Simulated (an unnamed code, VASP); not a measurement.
# ZrS2 in two plane-wave programs

One calculation is typed for both programs; each brings its own data sets and cutoff. How far apart do they land?

Calculated with the unnamed code; plane waves, with VASP 6.6.1 beside it; G0W0 gap at PBE.

## 1. The starting structure

It takes space group P-3m1 (No. 164, trigonal). The conventional cell has a = 3.593 Å, b = 3.593 Å, c = 5.791 Å, α = 90.00°, β = 90.00°, γ = 120.00°. Zr has 6 S at 2.53 Å nearest. S has 3 Zr at 2.53 Å nearest. Farther neighbours and most contacts between anions are not listed.

## 2. VASP: G0W0 gap, PBE

Quasiparticle shifts depend on high empty states and on the cores, so they are the hardest test of two PAW sets.

Lines of VASP's logs that name or quote its potential files are left out.

The run reads the wave functions of an earlier VASP run, which isn't shown here.

File INCAR:

```
SYSTEM = ZrS2
PREC = Accurate
ENCUT = 370
ISMEAR = 0
SIGMA = 0.01
LREAL = .FALSE.
GGA = PE
NBANDS = 280
LASPH = .TRUE.
ALGO = EVGW0
NELMGW = 1
ENCUTGW = 150
NOMEGA = 48
PRECFOCK = Fast
NBANDSGW = 24
LWAVE = .FALSE.
LCHARG = .FALSE.
```

File POSCAR:

```
ZrS2
1.0
    3.5933298766      0.0000000000      0.0000000000
   -1.7966649383      3.1119149572      0.0000000000
    0.0000000000      0.0000000000      5.7909050506
Zr S
1 2
Direct
    0.0000000000      0.0000000000      0.0000000000
    0.6666666667      0.3333333333      0.7494213467
    0.3333333333      0.6666666667      0.2505786533
```

File KPOINTS:

```
Automatic mesh
0
Gamma
6 6 4
0 0 0
```

PAW data sets: Zr_sv_GW and S_GW (PBE family, release 64).

Command:

```sh
> mpirun -np 8 vasp_std
```

Numbers of over 12 decimals in the logs are rounded to 6 here.

The log of the run:

```text
[banner, memory and clock lines left out]
running    8 mpi-ranks, on    1 nodes
 distrk:  each k-point on    8 cores,    1 groups
 distr:  one band on    1 cores,    8 groups

 POSCAR found type information on POSCAR ZrS
 POSCAR found :  2 types and       3 ions
|                                                                             |
|           W    W    AA    RRRRR   N    N  II  N    N   GGGG   !!!           |
|           W    W   A  A   R    R  NN   N  II  NN   N  G    G  !!!           |
|           W    W  A    A  R    R  N N  N  II  N N  N  G       !!!           |
|           W WW W  AAAAAA  RRRRR   N  N N  II  N  N N  G  GGG   !            |
|           WW  WW  A    A  R   R   N   NN  II  N   NN  G    G                |
|           W    W  A    A  R    R  N    N  II  N    N   GGGG   !!!           |
|                                                                             |
|     For optimal performance we recommend to set                             |
|       NCORE = 2 up to number-of-cores-per-socket                            |
|     NCORE specifies how many cores store one orbital (NPAR=cpu/NCORE).      |
|     This setting can greatly improve the performance of VASP for DFT.       |
|     The default, NCORE=1 might be grossly inefficient on modern             |
|     multi-core architectures or massively parallel machines. Do your [...]  |
|     Unfortunately you need to use the default for GW and RPA                |
|     calculations (for HF NCORE is supported but not extensively tested      |
|     yet).                                                                   |
|                                                                             |

|                                                                             |
|           W    W    AA    RRRRR   N    N  II  N    N   GGGG   !!!           |
|           W    W   A  A   R    R  NN   N  II  NN   N  G    G  !!!           |
|           W    W  A    A  R    R  N N  N  II  N N  N  G       !!!           |
|           W WW W  AAAAAA  RRRRR   N  N N  II  N  N N  G  GGG   !            |
|           WW  WW  A    A  R   R   N   NN  II  N   NN  G    G                |
|           W    W  A    A  R    R  N    N  II  N    N   GGGG   !!!           |
|                                                                             |
|     The default for ENCUTGWSOFT is different in this version of VASP.       |
|     please manually set ENCUTGWSOFT =150 in the INCAR file.                 |
|                                                                             |

 LDA part: xc-table for (Slater+PW92), standard interpolation
 found WAVECAR, reading the header
 POSCAR, INCAR and KPOINTS ok, starting setup
 FFT: planning ... GRIDC
 FFT: planning ... GRID_SOFT
 FFT: planning ... GRID
 reading WAVECAR
 the WAVECAR file was read successfully
 initial charge from wavefunction

 The Fermi energy was updated, please check that it is located mid-gap
 values below the HOMO (VB) or above the LUMO (CB) will cause erroneous energies
 E-fermi :   5.5742

 calculate exact exchange contribution
 the WAVEDER file was read successfully
|                                                                             |
|           W    W    AA    RRRRR   N    N  II  N    N   GGGG   !!!           |
|           W    W   A  A   R    R  NN   N  II  NN   N  G    G  !!!           |
|           W    W  A    A  R    R  N N  N  II  N N  N  G       !!!           |
|           W WW W  AAAAAA  RRRRR   N  N N  II  N  N N  G  GGG   !            |
|           WW  WW  A    A  R   R   N   NN  II  N   NN  G    G                |
|           W    W  A    A  R    R  N    N  II  N    N   GGGG   !!!           |
|                                                                             |
|     Automatic setting of frequency mesh for GW failed. Frequency mesh       |
|     properly not suitable for determining QP energies. Consider             |
|     increasing number of kpoints.                                           |
|                                                                             |

energies w=
    0.000    0.000    0.736    0.000    1.468    0.000    2.195    0.000
    2.913    0.000    3.621    0.000    4.317    0.000    5.000    0.000
    5.671    0.000    6.329    0.000    6.975    0.000    7.610    0.000
    8.237    0.000    8.856    0.000    9.471    0.000   10.082    0.000
   10.692    0.000   11.304    0.000   11.921    0.000   12.545    0.000
   13.180    0.000   13.830    0.000   14.498    0.000   15.189    0.000
   15.907    0.000   16.660    0.000   17.453    0.000   18.295    0.000
   19.194    0.000   20.162    0.000   21.213    0.000   22.366    0.000
   23.639    0.000   25.060    0.000   26.665    0.000   28.498    0.000
   30.621    0.000   33.116    0.000   36.100    0.000   39.738    0.000
   44.283    0.000   50.123    0.000   57.908    0.000   68.790    0.000
   85.049    0.000  111.893    0.000  164.421    0.000  312.286    0.000
 responsefunction array rank=     288
 LDA part: xc-table for (Slater+PW92), standard interpolation

 allocating   6 responsefunctions rank=   288
 shmem allocating  48 responsefunctions rank=   288
 response function shared by NCSHMEM nodes    1
 Doing            6  frequencies on each core in blocks of           48
NQ=   1    0.0000    0.0000    0.0000,
|.........|.........|.........|.........|.........|.........|.........|.........
 performed       1248000 updates of chi_q(r,r)
 total number of BLAS operations        822.88 Gflops
NQ=   2    0.1667    0.0000    0.0000,
|.........|.........|.........|.........|.........|.........|.........|.........
 performed       3706000 updates of chi_q(r,r)
 total number of BLAS operations       2256.60 Gflops
NQ=   3    0.3333    0.0000    0.0000,
|.........|.........|.........|.........|.........|.........|.........|.........
 performed       6164000 updates of chi_q(r,r)
 total number of BLAS operations       3690.32 Gflops
NQ=   4    0.5000    0.0000    0.0000,
|.........|.........|.........|.........|.........|.........|.........|.........
 performed       7910000 updates of chi_q(r,r)
 total number of BLAS operations       4708.61 Gflops
NQ=   5    0.1667    0.1667    0.0000,
|.........|.........|.........|.........|.........|.........|.........|.........
 performed      10368000 updates of chi_q(r,r)
 total number of BLAS operations       6110.65 Gflops
NQ=   6    0.3333    0.1667    0.0000,
|.........|.........|.........|.........|.........|.........|.........|.........
 performed      13229000 updates of chi_q(r,r)
 total number of BLAS operations       7791.90 Gflops
NQ=   7    0.3333    0.3333    0.0000,
|.........|.........|.........|.........|.........|.........|.........|.........
 performed      14746000 updates of chi_q(r,r)
 total number of BLAS operations       8757.37 Gflops
NQ=   8    0.0000    0.0000    0.2500,
|.........|.........|.........|.........|.........|.........|.........|.........
 performed      16263000 updates of chi_q(r,r)
 total number of BLAS operations       9722.83 Gflops
NQ=   9    0.1667    0.0000    0.2500,
|.........|.........|.........|.........|.........|.........|.........|.........
 performed      18721000 updates of chi_q(r,r)
 total number of BLAS operations      11220.98 Gflops
NQ=  10    0.0000    0.1667    0.2500,
|.........|.........|.........|.........|.........|.........|.........|.........
 performed      21152000 updates of chi_q(r,r)
 total number of BLAS operations      12702.75 Gflops
NQ=  11    0.3333    0.0000    0.2500,
|.........|.........|.........|.........|.........|.........|.........|.........
 performed      23610000 updates of chi_q(r,r)
 total number of BLAS operations      14136.47 Gflops
NQ=  12    0.0000    0.3333    0.2500,
|.........|.........|.........|.........|.........|.........|.........|.........
 performed      26041000 updates of chi_q(r,r)
 total number of BLAS operations      15554.51 Gflops
NQ=  13    0.5000    0.0000    0.2500,
|.........|.........|.........|.........|.........|.........|.........|.........
 performed      28499000 updates of chi_q(r,r)
 total number of BLAS operations      16863.62 Gflops
NQ=  14    0.1667    0.1667    0.2500,
|.........|.........|.........|.........|.........|.........|.........|.........
 performed      31360000 updates of chi_q(r,r)
 total number of BLAS operations      18620.14 Gflops
NQ=  15    0.3333    0.1667    0.2500,
|.........|.........|.........|.........|.........|.........|.........|.........
 performed      34221000 updates of chi_q(r,r)
 total number of BLAS operations      20239.93 Gflops
NQ=  16   -0.1667    0.5000    0.2500,
|.........|.........|.........|.........|.........|.........|.........|.........
 performed      37082000 updates of chi_q(r,r)
 total number of BLAS operations      21859.71 Gflops
NQ=  17    0.3333    0.3333    0.2500,
|.........|.........|.........|.........|.........|.........|.........|.........
 performed      38760000 updates of chi_q(r,r)
 total number of BLAS operations      22838.82 Gflops
NQ=  18    0.0000    0.0000    0.5000,
|.........|.........|.........|.........|.........|.........|.........|.........
 performed      40008000 updates of chi_q(r,r)
 total number of BLAS operations      23599.83 Gflops
NQ=  19    0.1667    0.0000    0.5000,
|.........|.........|.........|.........|.........|.........|.........|.........
 performed      42466000 updates of chi_q(r,r)
 total number of BLAS operations      25097.98 Gflops
NQ=  20    0.3333    0.0000    0.5000,
|.........|.........|.........|.........|.........|.........|.........|.........
 performed      44924000 updates of chi_q(r,r)
 total number of BLAS operations      26574.49 Gflops
NQ=  21    0.5000    0.0000    0.5000,
|.........|.........|.........|.........|.........|.........|.........|.........
 performed      46670000 updates of chi_q(r,r)
 total number of BLAS operations      27577.76 Gflops
NQ=  22    0.1667    0.1667    0.5000,
|.........|.........|.........|.........|.........|.........|.........|.........
 performed      49128000 updates of chi_q(r,r)
 total number of BLAS operations      29054.27 Gflops
NQ=  23    0.3333    0.1667    0.5000,
|.........|.........|.........|.........|.........|.........|.........|.........
 performed      51989000 updates of chi_q(r,r)
 total number of BLAS operations      30698.51 Gflops
NQ=  24    0.3333    0.3333    0.5000,
|.........|.........|.........|.........|.........|.........|.........|.........
 performed      53506000 updates of chi_q(r,r)
 total number of BLAS operations      31506.63 Gflops
 resolving degeneracies of screened two electron integrals

 calculate QP shifts <psi_nk| G(iteration)W_0 |psi_nk>: iteration 1
 entering main loop
```

OUTCAR, selected parts (step 2):

```text
ion  position               nearest neighbor table
   1  0.000  0.000  0.000-   2 2.53   3 2.53   3 2.53   2 2.53   2 2.53   3 2.53
   2  0.667  0.333  0.749-   1 2.53   1 2.53   1 2.53
   3  0.333  0.667  0.251-   1 2.53   1 2.53   1 2.53

  LATTYP: Found a hexagonal cell.
 ALAT       =     3.5933298766
 C/A-ratio  =     1.6115706739

 Subroutine GETGRP returns: Found 12 space group operations
 (whereof 12 operations were pure point group operations)

The static configuration has the point symmetry D_3d.

 Found     24 irreducible k-points:

   k-points           NKPTS =     24   k-points in BZ     NKDIM =    144   number of bands    NBANDS=    280

   dimension x,y,z NGX =    24 NGY =   24 NGZ =   36
   dimension x,y,z NGXF=    48 NGYF=   48 NGZF=   72

   ENCUT  =  370.0 eV  27.19 Ry    5.21 a.u.   5.64  5.64  9.08*2*pi/ulx,y,z

   NELECT =      24.0000    total number of electrons

  energy-cutoff  :      370.00
  volume of cell :       64.75
      direct lattice vectors                 reciprocal lattice vectors
     3.593329877  0.000000000  0.000000000     0.278293403  0.160672771  0.000000000
    -1.796664938  3.111914957  0.000000000     0.000000000  0.321345542  0.000000000
     0.000000000  0.000000000  5.790905051     0.000000000  0.000000000  0.172684579

 k-points in reciprocal lattice and weights: Automatic mesh
   0.00000000  0.00000000  0.00000000       0.007
   0.16666667  0.00000000  0.00000000       0.042
   0.33333333  0.00000000  0.00000000       0.042
   0.50000000  0.00000000  0.00000000       0.021
   0.16666667  0.16666667  0.00000000       0.042
   0.33333333  0.16666667  0.00000000       0.083
   0.33333333  0.33333333  0.00000000       0.014
   0.00000000  0.00000000  0.25000000       0.014
   0.16666667  0.00000000  0.25000000       0.042
[...]
0.33333333  0.16666667  0.50000000       0.083
   0.33333333  0.33333333  0.50000000       0.014

 E-fermi :   5.5742

 QP shifts <psi_nk| G(iteration)W_0 |psi_nk>: iteration 1
 for sc-GW calculations column KS-energies equals QP-energies in previous step
 and V_xc(KS)=  KS-energies - (<T + V_ion + V_H > + <T+V_H+V_ion>^1  + <V_x>^1)
 k-point   1 :       0.0000    0.0000    0.0000
  band No.  KS-energies  QP-energies   sigma(KS)   V_xc(KS)     V^pw_x(r,r')   Z            occupation Imag(sigma)
    ...
      9       2.2991       1.7202     -14.4848     -13.6945     -16.7549       0.7325       2.0000       0.3646
     10       5.1117       4.5179     -14.5826     -13.7921     -15.9440       0.7511       2.0000       0.1968
     11       5.1117       4.5179     -14.5826     -13.7921     -15.9440       0.7511       2.0000       0.1968
     12       5.2022       4.6047     -14.3713     -13.5712     -15.7647       0.7468       2.0000       0.2046
     13       6.7551       7.3167     -13.2422     -13.9862      -8.4693       0.7549       0.0000      -0.2681
     14       6.7551       7.3167     -13.2422     -13.9862      -8.4693       0.7549       0.0000      -0.2681
     15       7.4521       7.9731     -12.8410     -13.5400      -7.9196       0.7453       0.0000      -0.3174
     16      10.1372      10.7436     -13.6094     -14.4150      -9.0078       0.7527       0.0000      -0.3120
    ...

 k-point   2 :       0.1667    0.0000    0.0000
  band No.  KS-energies  QP-energies   sigma(KS)   V_xc(KS)     V^pw_x(r,r')   Z            occupation Imag(sigma)
    ...
      9       2.4641       1.8808     -14.5455     -13.7494     -16.7949       0.7327       2.0000       0.3544
     10       3.5669       2.9445     -13.9274     -13.0905     -15.6462       0.7438       2.0000       0.2688
     11       4.4627       3.8993     -14.2992     -13.5466     -15.6194       0.7486       2.0000       0.2098
     12       5.0899       4.5019     -14.3539     -13.5637     -15.8171       0.7441       2.0000       0.2105
     13       6.7523       7.2349     -12.9069     -13.5456      -8.3961       0.7555       0.0000      -0.2576
     14       7.5125       8.0457     -13.5107     -14.2239      -8.6152       0.7477       0.0000      -0.3072
     15       7.8053       8.3240     -13.0488     -13.7436      -8.0731       0.7466       0.0000      -0.3304
     16       9.8707      10.4246     -12.9681     -13.6939      -8.3453       0.7632       0.0000      -0.2914
    ...

 k-point   3 :       0.3333    0.0000    0.0000
  band No.  KS-energies  QP-energies   sigma(KS)   V_xc(KS)     V^pw_x(r,r')   Z            occupation Imag(sigma)
    ...
      9       2.2739       1.5439     -13.7784     -12.7853     -16.3403       0.7350       2.0000       0.3989
     10       2.6349       2.0535     -14.5832     -13.7894     -16.8241       0.7325       2.0000       0.3474
     11       3.9544       3.3065     -14.1737     -13.3025     -15.9133       0.7438       2.0000       0.2501
     12       4.0216       3.3994     -13.8005     -12.9599     -15.5559       0.7402       2.0000       0.2632
     13       6.3616       6.7679     -12.5944     -13.1316      -8.4265       0.7564       0.0000      -0.2301
     14       8.2825       8.9086     -13.8388     -14.6847      -8.3239       0.7402       0.0000      -0.3777
     15       8.6123       9.2014     -13.5792     -14.3747      -8.0781       0.7405       0.0000      -0.4039
     16      10.7160      11.4023     -14.3098     -15.2273      -9.2871       0.7481       0.0000      -0.3830
    ...

 k-point   4 :       0.5000    0.0000    0.0000
  band No.  KS-energies  QP-energies   sigma(KS)   V_xc(KS)     V^pw_x(r,r')   Z            occupation Imag(sigma)
    ...
      9       2.4958       1.8898     -13.5401     -12.7154     -15.6760       0.7348       2.0000       0.3703
     10       2.5978       2.0174     -14.5332     -13.7397     -16.7947       0.7315       2.0000       0.3521
     11       3.1772       2.4461     -13.5117     -12.5181     -15.7769       0.7358       2.0000       0.3392
     12       3.9179       3.2278     -14.1631     -13.2326     -16.0759       0.7418       2.0000       0.2605
     13       6.1890       6.5686     -12.5657     -13.0667      -8.5456       0.7579       0.0000      -0.2175
     14       8.6508       9.3511     -14.3680     -15.3215      -8.4752       0.7346       0.0000      -0.4165
     15       9.0249       9.7034     -14.2555     -15.1790      -8.2910       0.7347       0.0000      -0.4537
     16      11.1291      11.8538     -14.6279     -15.6006      -9.3055       0.7450       0.0000      -0.4517
    ...

[... 4 further parts left out ...]
```

## Going back to the frequency grid

One thing was left open. The log of VASP's run of step 2 says:

```text
 -----------------------------------------------------------------------------
|                                                                             |
|           W    W    AA    RRRRR   N    N  II  N    N   GGGG   !!!           |
|           W    W   A  A   R    R  NN   N  II  NN   N  G    G  !!!           |
|           W    W  A    A  R    R  N N  N  II  N N  N  G       !!!           |
|           W WW W  AAAAAA  RRRRR   N  N N  II  N  N N  G  GGG   !            |
|           WW  WW  A    A  R   R   N   NN  II  N   NN  G    G                |
|           W    W  A    A  R    R  N    N  II  N    N   GGGG   !!!           |
|                                                                             |
|     Automatic setting of frequency mesh for GW failed. Frequency mesh       |
|     properly not suitable for determining QP energies. Consider             |
|     increasing number of kpoints.                                           |
|                                                                             |
 -----------------------------------------------------------------------------
```

With NOMEGA = 48 and the range left to VASP, the grid reaches 312 eV, and near 10 eV its points lie 0.61 eV apart. Its first step, 0.74 eV, is too large beside a starting gap of 0.74 eV. The warning suggests more k points, but the grid itself can be refined on the same mesh. A coarse grid also brings a wide broadening, because the default CSHIFT goes as OMEGAMAX/NOMEGA, and that shifts the quasiparticle levels.

The rerun takes more frequencies, sets the end of the grid's dense part (OMEGAMAX), and fixes CSHIFT so that grid and broadening can be tested one at a time. After a fresh ground state and empty bands, the GW step runs with these changes:

```diff
-NOMEGA = 48
+NOMEGA = 384
+MAXMEM = 1400
+OMEGAMAX = 30
+CSHIFT = 0.2
```

MAXMEM only caps each rank's memory. All runs of the test:

| run | NOMEGA | OMEGAMAX (eV) | CSHIFT (eV) | spacing near 10 eV (eV) | grid warning | gap (eV) |
| --- | --- | --- | --- | --- | --- | --- |
| first run | 48 | default | default | 0.61 | yes | 1.742 |
| the same again | 48 | default | default | 0.61 | yes | 1.742 |
| test | 192 | 30 | 0.4 | 0.30 | no | 1.609 |
| test | 192 | 30 | 0.2 | 0.30 | no | 1.583 |
| rerun | 384 | 30 | 0.2 | 0.15 | no | 1.585 |

Doubling the grid from 192 to 384 points moves the gap by 2 meV, and the warning is gone. Halving the broadening from 0.4 to 0.2 eV moves it by 26 meV. That leaves about 0.02 eV of doubt from the frequency integration. The first run was on 8 MPI ranks of AMD EPYC 7R43 (Zen 3), shared host. The new runs used another build of VASP 6.6.1, on 14 MPI ranks of AMD EPYC (Zen 4) in a virtual machine, shared host.

The quasiparticle gap on this mesh is 1.59 eV, not 1.74 eV: the first grid put it 0.16 eV (10 %) too high. The smallest direct gap goes from 2.60 to 2.43 eV. Any other number that rests on VASP's first quasiparticle levels is still that of the coarse grid. The reruns keep the bands, response cutoff and k mesh of the first, so they say nothing about convergence in those.

(Part 1 of 2 ends here.)

[Lines on the potential files, build, host, timing and source positions are cut from VASP's logs without a mark.]

[Logs are printed without paths, hosts, clocks, repeated set-up lines and the standing remarks that a program may print on its own settings, such as how far it seeks lower states.]

[Hosts, paths, dates, database ids (printed as entryN), source tags and the programs' standing remarks are cut or masked in the printed files.]
